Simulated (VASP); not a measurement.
# Bi2Se3 (Paraguanajuatite) with PBEsol: from relaxation to properties, part 6 of 8

Aim: relax Bi2Se3 (Paraguanajuatite) with PBEsol, compute its properties on that cell and hold them against experiment. The start is a cell from a database of measured crystal structures.

VASP 6.6.1, plane waves and PAW; the level of theory is named at each step.

So far, gap on the k-mesh (eV): step 2 (full relaxation (PBEsol)) 0.112; step 5 (density of states (PBEsol)) 0.105; step 8 (electric field gradients (PBEsol)) 0.113; step 9 (core levels (PBEsol)) 0.112. The relaxed cell has a = 4.129, c = 28.557 Å (conventional setting).

**10. Band structure (PBEsol + SOC)**

This step: PBEsol, spin-orbit coupling; plane waves and PAW (Bi_d, Se) (VASP 6.6.1).

Levels along the symmetry lines show where the bands peak and cross; KPOINTS_OPT computes them in the converged potential. Spin-orbit coupling needs spinors and the noncollinear program, where each band holds one electron.

The input, INCAR:

```
SYSTEM = Bi2Se3
PREC = Accurate
ENCUT = 400
EDIFF = 1E-06
NELM = 100
ISMEAR = 0
SIGMA = 0.05
LREAL = .FALSE.
ALGO = Normal
GGA = PS
LNONCOLLINEAR = .TRUE.
MAGMOM = 0 0 0 0 0 0 0 0 0 0 0 0 0 0 0
NBANDS = 60
GGA_COMPAT = .FALSE.
LASPH = .TRUE.
LSORBIT = .TRUE.
LORBIT = 11
LWAVE = .FALSE.
LCHARG = .FALSE.
KPAR = 4
```

The input, POSCAR:

```
Bi2Se3
1.0
    2.0646299843      1.1920146772      9.5190895912
   -2.0646299843      1.1920146772      9.5190895912
    0.0000000000     -2.3840293544      9.5190895912
Bi Se
2 3
Direct
    0.4002354386      0.4002354386      0.4002354386
    0.5997645614      0.5997645614      0.5997645614
    0.0000000000      0.0000000000      0.0000000000
    0.2113660863      0.2113660863      0.2113660863
    0.7886339137      0.7886339137      0.7886339137
```

The input, KPOINTS:

```
Automatic mesh
0
Gamma
5 5 5
0 0 0
```

The input, KPOINTS_OPT:

```
Line mode
16
Line-mode
Reciprocal
  0.00000000   0.00000000   0.00000000 GAMMA
  0.50000000   0.00000000   0.00000000 L

  0.50000000   0.00000000   0.00000000 L
  0.50000000   0.17712063  -0.17712063 B1

  0.82287937   0.50000000   0.17712063 B
  0.50000000   0.50000000   0.50000000 Z

  0.50000000   0.50000000   0.50000000 Z
  0.00000000   0.00000000   0.00000000 GAMMA

  0.00000000   0.00000000   0.00000000 GAMMA
  0.33856032   0.00000000  -0.33856032 X

  0.66143968   0.33856032   0.00000000 Q
  0.50000000   0.50000000   0.00000000 F

  0.50000000   0.50000000   0.00000000 F
  0.66143968   0.66143968   0.17712063 P1

  0.66143968   0.66143968   0.17712063 P1
  0.50000000   0.50000000   0.50000000 Z

  0.50000000   0.00000000   0.00000000 L
  0.82287937   0.33856032   0.33856032 P
```

The projector-augmented-wave data sets are Bi_d and Se (PBE family, release 64).

Command:

```console
mpirun -np 4 vasp_ncl
```

Log:

```text
[... set-up lines as in an earlier step ...]
 entering main loop
       N       E                     dE             d eps       ncg     rms          rms(c)
DAV:   1     0.465044037068E+03    0.46504E+03   -0.19537E+04  2280   0.139E+03
DAV:   2     0.435811034732E+02   -0.42146E+03   -0.40490E+03  2384   0.392E+02
DAV:   3    -0.200589390144E+02   -0.63640E+02   -0.60886E+02  2796   0.172E+02
DAV:   4    -0.237719358188E+02   -0.37130E+01   -0.36283E+01  2680   0.426E+01
DAV:   5    -0.239411668952E+02   -0.16923E+00   -0.16861E+00  3092   0.875E+00    0.487E+00
DAV:   6    -0.234020936704E+02    0.53907E+00   -0.84014E-01  2832   0.642E+00    0.304E+00
DAV:   7    -0.234024542780E+02   -0.36061E-03   -0.30159E-01  2576   0.244E+00    0.159E+00
DAV:   8    -0.234044296502E+02   -0.19754E-02   -0.42065E-02  2732   0.119E+00    0.620E-01
DAV:   9    -0.234040171837E+02    0.41247E-03   -0.20633E-03  2896   0.445E-01    0.239E-01
DAV:  10    -0.234042098854E+02   -0.19270E-03   -0.16183E-03  2648   0.175E-01    0.645E-02
DAV:  11    -0.234042068124E+02    0.30730E-05   -0.58666E-05  3264   0.708E-02    0.310E-02
DAV:  12    -0.234042269965E+02   -0.20184E-04   -0.75908E-05  2468   0.429E-02    0.138E-02
DAV:  13    -0.234042280962E+02   -0.10997E-05   -0.13035E-05  2380   0.228E-02    0.321E-03
DAV:  14    -0.234042283178E+02   -0.22161E-06   -0.15849E-06  2048   0.874E-03
   1 F= -.23404228E+02 E0= -.23404228E+02  d E =-.760944E-07  mag=     0.0000    -0.0000    -0.0000
 Start KPOINTS_OPT (optional k-point list driver)
k-point batch [1-19\144]
       N       E                     dE             ncg
DAV:   1     0.202121601392E+04   -0.10195E+05     2280
DAV:   2    -0.598553811695E+04   -0.80068E+04     2384
DAV:   3    -0.719158954597E+04   -0.12061E+04     2756
DAV:   4    -0.726761556120E+04   -0.76026E+02     2732
DAV:   5    -0.727120027475E+04   -0.35847E+01     3168
DAV:   6    -0.727128161168E+04   -0.81337E-01     3040
DAV:   7    -0.727128437717E+04   -0.27655E-02     3456
DAV:   8    -0.727128442318E+04   -0.46002E-04     3180
DAV:   9    -0.727128442501E+04   -0.18385E-05     1908
DAV:  10    -0.727128442523E+04   -0.21397E-06     1620
[...]
k-point batch [134-144\144]
       N       E                     dE             ncg
DAV:   1     0.741987354862E+04   -0.12502E+05     1320
DAV:   2     0.277105674255E+04   -0.46488E+04     1416
DAV:   3     0.211764308231E+04   -0.65341E+03     1544
DAV:   4     0.207925989296E+04   -0.38383E+02     1584
DAV:   5     0.207747937904E+04   -0.17805E+01     1776
DAV:   6     0.207743206651E+04   -0.47313E-01     1856
DAV:   7     0.207743096282E+04   -0.11037E-02     1864
DAV:   8     0.207743093069E+04   -0.32130E-04     1952
DAV:   9     0.207743092974E+04   -0.94563E-06     1056
```

Elapsed: 20 min, on 4 MPI ranks of Intel Xeon 6975P-C (Granite Rapids), shared host; peak memory 6 GiB; 82 min of CPU time.

From OUTCAR (step 10):

```text
   k-points           NKPTS =     19   k-points in BZ     NKDIM =     19   number of bands    NBANDS=     60

   NELECT =      48.0000    total number of electrons

 E-fermi :   4.7884

 k-point     1 :       0.0000    0.0000    0.0000
  band No.  band energies     occupation
    ...
     44       3.5485      1.00000
     45       3.8171      1.00000
     46       3.8171      1.00000
     47       4.5882      1.00000
     48       4.5882      1.00000
     49       4.9361      0.00001
     50       4.9361      0.00001
     51       6.1198      0.00000
     52       6.1198      0.00000
     53       6.2374      0.00000
    ...

  Total        0.2520292      0.2520292      0.1119895      0.0000000      0.0000000      0.0000000
  in kB        2.8727048      2.8727048      1.2764900      0.0000000      0.0000000      0.0000000
  external PRESSURE =       2.3406332 kB  Pullay stress =       0.0000000 kB

 POSITION                                       TOTAL-FORCE (eV/Angst)
 -----------------------------------------------------------------------------------
      0.00000      0.00000     11.42963         0.000000     -0.000000     -0.059351
      0.00000      0.00000     17.12764         0.000000     -0.000000      0.059351
      0.00000      0.00000      0.00000         0.000000      0.000000      0.000000
      0.00000      0.00000      6.03604         0.000000      0.000000     -0.122159
      0.00000      0.00000     22.52123         0.000000     -0.000000      0.122159
 -----------------------------------------------------------------------------------
    total drift:                               -0.000000     -0.000000      0.000000

  FREE ENERGIE OF THE ION-ELECTRON SYSTEM (eV)
  ---------------------------------------------------
  free  energy   TOTEN  =       -23.4042283178 eV

  energy  without entropy=      -23.4042282417  energy(sigma->0) =      -23.40422828

 Spin-Orbit-Coupling matrix elements
 Ion:    1  E_soc:     -1.3464589
 Ion:    2  E_soc:     -1.3464589
 Ion:    3  E_soc:     -0.0399623
 Ion:    4  E_soc:     -0.0511470
 Ion:    5  E_soc:     -0.0511470

 magnetization (x)
# of ion       s       p       d       tot
------------------------------------------
    1       -0.000  -0.000   0.000  -0.000
    2        0.000  -0.000   0.000  -0.000
    3        0.000   0.000   0.000   0.000
    4       -0.000   0.000   0.000  -0.000
    5       -0.000   0.000   0.000  -0.000
--------------------------------------------------
tot         -0.000  -0.000   0.000  -0.000

 magnetization (y)
# of ion       s       p       d       tot
------------------------------------------
    1        0.000   0.000   0.000   0.000
    2       -0.000   0.000   0.000  -0.000
    3       -0.000  -0.000   0.000  -0.000
    4        0.000  -0.000  -0.000  -0.000
    5       -0.000  -0.000   0.000  -0.000
--------------------------------------------------
tot         -0.000  -0.000   0.000  -0.000

 magnetization (z)
# of ion       s       p       d       tot
------------------------------------------
    1        0.000   0.000   0.000   0.000
    2        0.000   0.000   0.000   0.000
    3        0.000   0.000   0.000   0.000
    4        0.000   0.000   0.000   0.000
    5        0.000   0.000   0.000   0.000
--------------------------------------------------
tot          0.000   0.000   0.000   0.000

[... 6 parts as in an earlier step ...]

[... 10 further parts left out ...]
```

LASPH is on here and off in scalar runs of this session, so a comparison with those holds both changes. VASP adds spin-orbit coupling inside the spheres on scalar-relativistic partial waves, which describe the 6p1/2 states imperfectly, so such gaps can be off by a tenth of an eV or more.

Numbers from this step:

```yaml
scf_cycles: 14
bands: 60
irreducible_k_points: 19
free_energy_toten: -23.40 eV
fermi_energy: 4.788 eV
pressure: 0.2341 GPa
least_gap_on_mesh_and_path: 0.2837 eV
least_direct_gap_on_mesh_and_path: 0.3418 eV
valence_top_at_k: 0.5538, 0.5538, 0.3924
least_direct_gap_at_k: 0.03333, 0, 0
```

On-site spin-orbit energy by atom:

| atom | on-site spin-orbit energy (eV) |
| --- | --- |
| Bi1 | -1.35 |
| Bi2 | -1.35 |
| Se3 | -0.04 |
| Se4 | -0.05 |
| Se5 | -0.05 |

The electronic bands at the labelled points (eV, zero at the valence-band top; v1 is the highest filled band, c1 the lowest empty one):

| point | v4 | v3 | v2 | v1 | c1 | c2 | c3 | c4 |
| --- | --- | --- | --- | --- | --- | --- | --- | --- |
| Γ | -0.84 | -0.84 | -0.06 | -0.06 | 0.28 | 0.28 | 1.47 | 1.47 |
| 0.53 of the way | -0.89 | -0.89 | -0.28 | -0.28 | 1.04 | 1.04 | 2.00 | 2.00 |
| L | -0.99 | -0.99 | -0.28 | -0.28 | 0.80 | 0.80 | 2.22 | 2.22 |
| 0.47 of the way | -1.55 | -1.55 | -1.03 | -1.03 | 2.11 | 2.11 | 2.53 | 2.53 |
| B1 | -0.85 | -0.85 | -0.47 | -0.47 | 1.52 | 1.52 | 2.39 | 2.39 |
| jump to B | -0.85 | -0.85 | -0.47 | -0.47 | 1.52 | 1.52 | 2.39 | 2.39 |
| 0.47 of the way | -0.97 | -0.97 | -0.77 | -0.77 | 1.86 | 1.86 | 1.92 | 1.92 |
| Z | -1.04 | -1.04 | -0.25 | -0.25 | 0.56 | 0.56 | 1.34 | 1.34 |
| 0.53 of the way | -0.90 | -0.90 | -0.14 | -0.14 | 0.39 | 0.39 | 1.45 | 1.45 |
| Γ | -0.84 | -0.84 | -0.06 | -0.06 | 0.28 | 0.28 | 1.47 | 1.47 |
| 0.47 of the way | -0.37 | -0.37 | -0.34 | -0.34 | 1.20 | 1.20 | 1.53 | 1.53 |
| X | -1.02 | -1.02 | -0.45 | -0.45 | 1.55 | 1.55 | 2.51 | 2.51 |
| jump to Q | -1.02 | -1.02 | -0.45 | -0.45 | 1.55 | 1.55 | 2.51 | 2.51 |
| 0.47 of the way | -0.54 | -0.54 | -0.25 | -0.25 | 1.12 | 1.12 | 1.77 | 1.77 |
| F | -1.41 | -1.41 | -0.73 | -0.73 | 1.29 | 1.29 | 2.16 | 2.16 |
| 0.47 of the way | -1.30 | -1.30 | -0.77 | -0.77 | 1.30 | 1.30 | 2.15 | 2.15 |
| P1 | -1.10 | -1.10 | -0.85 | -0.85 | 1.27 | 1.27 | 2.15 | 2.15 |
| 0.47 of the way | -0.99 | -0.99 | -0.23 | -0.23 | 0.96 | 0.96 | 2.25 | 2.25 |
| Z | -1.04 | -1.04 | -0.25 | -0.25 | 0.56 | 0.56 | 1.34 | 1.34 |
| jump to L | -0.99 | -0.99 | -0.28 | -0.28 | 0.80 | 0.80 | 2.22 | 2.22 |
| 0.47 of the way | -1.07 | -1.07 | -0.50 | -0.50 | 1.00 | 1.00 | 2.29 | 2.29 |
| P | -1.10 | -1.10 | -0.85 | -0.85 | 1.27 | 1.27 | 2.15 | 2.15 |

Of the projections kept (Bi, Se), the largest for each band there, as a share of the weight inside these atoms' spheres; weight between the spheres isn't counted:

| point | v4 | v3 | v2 | v1 | c1 | c2 | c3 | c4 |
| --- | --- | --- | --- | --- | --- | --- | --- | --- |
| Γ | Se 0.93 | Se 0.93 | Bi 0.61 | Bi 0.61 | Se 0.81 | Se 0.81 | Bi 0.76 | Bi 0.76 |
| L | Se 0.93 | Se 0.93 | Se 0.80 | Se 0.80 | Bi 0.58 | Bi 0.58 | Bi 0.64 | Bi 0.64 |
| B1 | Se 0.88 | Se 0.88 | Se 0.79 | Se 0.79 | Bi 0.52 | Bi 0.52 | Bi 0.51 | Bi 0.51 |
| B | Se 0.88 | Se 0.88 | Se 0.79 | Se 0.79 | Bi 0.52 | Bi 0.52 | Bi 0.51 | Bi 0.51 |
| Z | Se 0.94 | Se 0.94 | Se 0.64 | Se 0.64 | Se 0.67 | Se 0.67 | Bi 0.58 | Bi 0.58 |
| Γ | Se 0.93 | Se 0.93 | Bi 0.61 | Bi 0.61 | Se 0.81 | Se 0.81 | Bi 0.76 | Bi 0.76 |

Force by atom:

| atom | x (eV/Å) | y (eV/Å) | z (eV/Å) | size |
| --- | --- | --- | --- | --- |
| Bi1 | 0.000 | 0.000 | -0.059 | 0.059 |
| Bi2 | 0.000 | 0.000 | 0.059 | 0.059 |
| Se3 | 0.000 | 0.000 | 0.000 | 0.000 |
| Se4 | 0.000 | 0.000 | -0.122 | 0.122 |
| Se5 | 0.000 | 0.000 | 0.122 | 0.122 |

The gap moves by +0.17 eV against PBEsol, which ran on another mesh.

**11. Starting orbitals for the hybrid**

This step: PBEsol; plane waves and PAW (Bi_d, Se) (VASP 6.6.1).

A hybrid converges badly from random orbitals, so a cheap semilocal run writes a WAVECAR on the same mesh first.

The input, INCAR:

```
SYSTEM = Bi2Se3
PREC = Accurate
ENCUT = 400
EDIFF = 1E-05
NELM = 100
ISMEAR = 0
SIGMA = 0.05
LREAL = .FALSE.
ALGO = Normal
GGA = PS
NBANDS = 30
LORBIT = 11
LWAVE = .TRUE.
LCHARG = .FALSE.
KPAR = 4
```

POSCAR is that of step 10.

The input, KPOINTS:

```
Automatic mesh
0
Gamma
4 4 4
0 0 0
```

Command:

```console
mpirun -np 4 vasp_std
```

Log:

```text
[... set-up lines as in an earlier step ...]
 entering main loop
       N       E                     dE             d eps       ncg     rms          rms(c)
DAV:   1     0.431154458556E+03    0.43115E+03   -0.20156E+04   780   0.139E+03
DAV:   2     0.269030580775E+02   -0.40425E+03   -0.38886E+03   826   0.389E+02
DAV:   3    -0.208738772460E+02   -0.47777E+02   -0.45840E+02  1006   0.147E+02
DAV:   4    -0.227211607232E+02   -0.18473E+01   -0.18312E+01   926   0.307E+01
DAV:   5    -0.227836553595E+02   -0.62495E-01   -0.62453E-01  1012   0.565E+00    0.509E+00
DAV:   6    -0.220707313652E+02    0.71292E+00   -0.10802E+00   998   0.758E+00    0.323E+00
DAV:   7    -0.220657809768E+02    0.49504E-02   -0.32595E-01   876   0.251E+00    0.163E+00
DAV:   8    -0.220668869689E+02   -0.11060E-02   -0.44224E-02  1024   0.111E+00    0.507E-01
DAV:   9    -0.220662850740E+02    0.60189E-03   -0.20825E-03  1010   0.448E-01    0.111E-01
DAV:  10    -0.220663635713E+02   -0.78497E-04   -0.11975E-03   876   0.177E-01    0.480E-02
DAV:  11    -0.220663831361E+02   -0.19565E-04   -0.13258E-04   842   0.705E-02    0.276E-02
DAV:  12    -0.220663937736E+02   -0.10638E-04   -0.27159E-05   760   0.291E-02    0.607E-03
DAV:  13    -0.220663940820E+02   -0.30840E-06   -0.25519E-06   474   0.136E-02
   1 F= -.22066394E+02 E0= -.22066292E+02  d E =-.204991E-03
 writing wavefunctions
```

Run time: 27 s. Hardware: 4 MPI ranks; peak memory 2.1 GiB.

From OUTCAR (step 11):

```text
   k-points           NKPTS =     13   k-points in BZ     NKDIM =     13   number of bands    NBANDS=     30

   NELECT =      48.0000    total number of electrons

 E-fermi :   5.0135

 k-point     1 :       0.0000    0.0000    0.0000
  band No.  band energies     occupation
    ...
     20       3.0971      2.00000
     21       3.0971      2.00000
     22       3.7226      2.00000
     23       3.7226      2.00000
     24       4.9531      1.91237
     25       5.0738      0.08763
     26       6.2700      0.00000
     27       6.2700      0.00000
     28       7.0401      0.00000
     29       7.6547      0.00000
    ...

  Total       -0.0257041     -0.0257041     -0.2525725      0.0000000     -0.0000000      0.0000000
  in kB       -0.2929826     -0.2929826     -2.8788967      0.0000000     -0.0000000      0.0000000
  external PRESSURE =      -1.1549540 kB  Pullay stress =       0.0000000 kB

 POSITION                                       TOTAL-FORCE (eV/Angst)
 -----------------------------------------------------------------------------------
      0.00000      0.00000     11.42963         0.000000     -0.000000      0.010798
      0.00000      0.00000     17.12764         0.000000      0.000000     -0.010798
      0.00000      0.00000      0.00000        -0.000000     -0.000000     -0.000000
      0.00000      0.00000      6.03604         0.000000     -0.000000      0.023904
      0.00000      0.00000     22.52123         0.000000     -0.000000     -0.023904
 -----------------------------------------------------------------------------------
    total drift:                               -0.000000     -0.000000      0.000000

  FREE ENERGIE OF THE ION-ELECTRON SYSTEM (eV)
  ---------------------------------------------------
  free  energy   TOTEN  =       -22.0663940820 eV

  energy  without entropy=      -22.0661890910  energy(sigma->0) =      -22.06629159

[... 6 parts as in an earlier step ...]

[... 10 further parts left out ...]
```

Numbers from this step:

```yaml
scf_cycles: 13
bands: 30
irreducible_k_points: 13
free_energy_toten: -22.07 eV
energy_at_zero_smearing: -22.07 eV
fermi_energy: 5.013 eV
pressure: -0.1155 GPa
valence_top_at_k: 0, 0, 0
least_direct_gap_at_k: 0, 0, 0
gap_on_the_k_mesh: 0.1207 eV
least_direct_gap_on_the_k_mesh: 0.1207 eV
```

The run ends at a pressure of -0.12 GPa, with forces up to 0.024 eV/Å.

**12. Bands along the symmetry lines (HSE06)**

This step: HSE06; plane waves and PAW (Bi_d, Se) (VASP 6.6.1).

HSE06 mixes in a quarter of exact exchange at short range, at far higher cost; in semiconductors this cures much of the gap error, while metals seldom gain.

The input, INCAR:

```
SYSTEM = Bi2Se3
PREC = Accurate
ENCUT = 400
EDIFF = 1E-06
NELM = 100
ISMEAR = 0
SIGMA = 0.05
LREAL = .FALSE.
ALGO = Normal
LHFCALC = .TRUE.
AEXX = 0.25
GGA = PE
HFSCREEN = 0.2
LASPH = .TRUE.
NBANDS = 30
PRECFOCK = Fast
LORBIT = 11
LWAVE = .FALSE.
LCHARG = .FALSE.
KPAR = 4
```

POSCAR is that of step 11.

KPOINTS is that of step 11.

KPOINTS_OPT: that of step 10 with these lines changed.

```diff
@@ -1,3 +1,3 @@
 Line mode
-16
+6
 Line-mode
```

The run starts from files that an earlier step left in the folder.

Command:

```console
mpirun -np 4 vasp_std
```

Log:

```text
[banner, memory and clock lines left out]
running    4 mpi-ranks, on    1 nodes
[...]
LDA part: xc-table for (Slater+PW92), standard interpolation
 found WAVECAR, reading the header
 POSCAR, INCAR and KPOINTS ok, starting setup
[...]
reading WAVECAR
 the WAVECAR file was read successfully
 initial charge from wavefunction
 entering main loop
       N       E                     dE             d eps       ncg     rms          rms(c)
DAV:   1    -0.244425934626E+02   -0.24443E+02   -0.12644E+00   780   0.973E+00    0.241E+00
DAV:   2    -0.244599991734E+02   -0.17406E-01   -0.13387E-01   846   0.182E+00    0.154E+00
DAV:   3    -0.244540824990E+02    0.59167E-02   -0.18483E-02  1072   0.762E-01    0.958E-01
DAV:   4    -0.244542181610E+02   -0.13566E-03   -0.38499E-03   920   0.354E-01    0.604E-01
[...]
DAV:  10    -0.244538241224E+02   -0.11368E-05   -0.90093E-07   558   0.797E-03    0.146E-02
DAV:  11    -0.244538253723E+02   -0.12499E-05   -0.96506E-07   450   0.596E-03    0.736E-03
DAV:  12    -0.244538261758E+02   -0.80349E-06   -0.23419E-07   426   0.382E-03
   1 F= -.24453826E+02 E0= -.24453826E+02  d E =-.106741E-11
 Start KPOINTS_OPT (optional k-point list driver)
k-point batch [1-13\54]
       N       E                     dE             ncg
DAV:   1     0.840269606925E+03   -0.12017E+05      780
DAV:   2    -0.515617780015E+04   -0.59964E+04      818
DAV:   3    -0.592719357774E+04   -0.77102E+03      958
DAV:   4    -0.598630598027E+04   -0.59112E+02      872
DAV:   5    -0.598828276856E+04   -0.19768E+01     1102
```

It took 51 min on 4 MPI ranks.

The run was cut off at its time limit.

The self-consistent loop had finished, and the limit fell in the path of KPOINTS_OPT; fewer path points or more time would be the way on.

(Part 6 of 8 ends here.)

[Lines on the potential files, build, host, timing and source positions are cut from VASP's logs without a mark.]

[Logs are printed without paths, hosts, clocks, repeated set-up lines and the standing remarks that a program may print on its own settings, such as how far it seeks lower states.]

[Hosts, paths, dates, database ids (printed as entryN), source tags and the programs' standing remarks are cut or masked in the printed files.]

[In band tables of VASP the shares of atoms and orbitals are scaled to a sum of 1 inside the atoms' spheres.]
